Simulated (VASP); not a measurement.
Set up this calculation in VASP 6.6.1, as the native input.

| Quantity | Value |
| --- | --- |
| Task | single point |
| Functional | PBE |
| Potentials or basis | VASP PAW PBE potentials, release 64 (Ba_sv, O, Al, Na_sv) |
| Cutoff | 970 eV |
| k mesh | 1 × 1 × 1 |
| Occupations | fermi-dirac, width 0.1172 eV |
| Spin | no spin polarisation |
| Dipole correction | no |
| Further INCAR settings | LREAL = Auto; ALGO = Normal; EDIFF = 1e-06; NBANDS = 92; ISYM = 0 |

The structure of Ba5Na4Al2O10 lies in POSCAR:

```
Ba5Na4Al2O10
1.0
    6.9327090000     -0.0765500000      0.0671430000
   -0.0765500000      7.2143380000     -0.0554530000
    0.0671430000     -0.0554530000      6.7389310000
Ba O Al Na
5 10 2 4
Direct
    0.7401424780      0.9252287396      0.1650036664
    0.3867033364      0.6656660584      0.8566497799
    0.9226152180      0.6928759011      0.8203658553
    0.4559839716      0.1197803406      0.6287178259
    0.9506603565      0.1459484708      0.6427884619
    0.1694331427      0.1020815784      0.3523326593
    0.6147085677      0.3771202052      0.8420227287
    0.0043004390      0.4675136874      0.4671444614
    0.4408273917      0.5407591037      0.3572685699
    0.2409786464      0.7756826366      0.5680811838
    0.6964136449      0.8508006932      0.6854869340
    0.6941176663      0.1832049894      0.3262223821
    0.4442470394     -0.0216454745      0.0284406554
    0.0849720511      0.7064760723      0.1731117204
    1.0556836920      0.0405994471      0.9713008771
    0.2048912930     -0.0231346967      0.1412556525
    0.2093813021      0.6014020029      0.3784860027
    0.7094698367      0.4870108808      0.1950875118
   -0.0312516412      0.2781422744      0.1753321339
    0.4005927460      0.2804355118      0.1784609446
    0.6580862177      0.5630907953      0.5431594701
```

These files were run (other wordings do the same):

INCAR

```
ALGO = Normal
EDIFF = 1E-6
ENCUT = 970
GGA = PE
GGA_COMPAT = F
ISIF = 2
ISMEAR = -1
ISYM = 0
LASPH = T
LCHARG = T
LELF = T
LREAL = Auto
LVHAR = T
LWAVE = F
NBANDS = 92
NELM = 120
PREC = Accurate
SIGMA = 0.1172
```

KPOINTS

```
k-points
0
Gamma
  1 1 1
```

Potentials or basis: VASP PAW PBE potentials, release 64 (Ba_sv, O, Al, Na_sv).

The run is started by

```console
$ cat potpaw_PBE.64/Ba_sv/POTCAR potpaw_PBE.64/O/POTCAR potpaw_PBE.64/Al/POTCAR potpaw_PBE.64/Na_sv/POTCAR > POTCAR
$ mpirun -np 1 vasp_gam > vasp.out
```

Results of the run:

```yaml
Pressure: 11.8 GPa
Largest_force: 4.258 eV/Å
```

Caveat: the k points lie up to 0.93 Å⁻¹ apart; the atoms stand as in a frame of molecular dynamics.

It took 3.8 min on 1 thread of Intel(R) Xeon(R) Platinum 8488C (Sapphire Rapids), with other jobs on the host, peak memory 0.76 GiB.

A second look at the settings:

There is a fault in the input of the VASP run above. LREAL = Auto evaluates the projectors on a real-space grid. That approximation is meant to save time in large cells, and LREAL = .FALSE. avoids its error.

So the calculation was run again with this line in the INCAR, and nothing else changed:

```
LREAL = .FALSE.
```

|  | first run | second run |
| --- | --- | --- |
| pressure (GPa) | 11.81 | 11.93 |
| largest force on an atom (eV/Å) | 4.258 | 4.254 |

Here the values hardly move, which could only be known by checking.

Both runs used VASP 6.6.1, the later one in a build with local bug fixes that don't change this comparison. The second took 178 s on one core of an Intel Xeon Platinum 8375C, on a shared host.
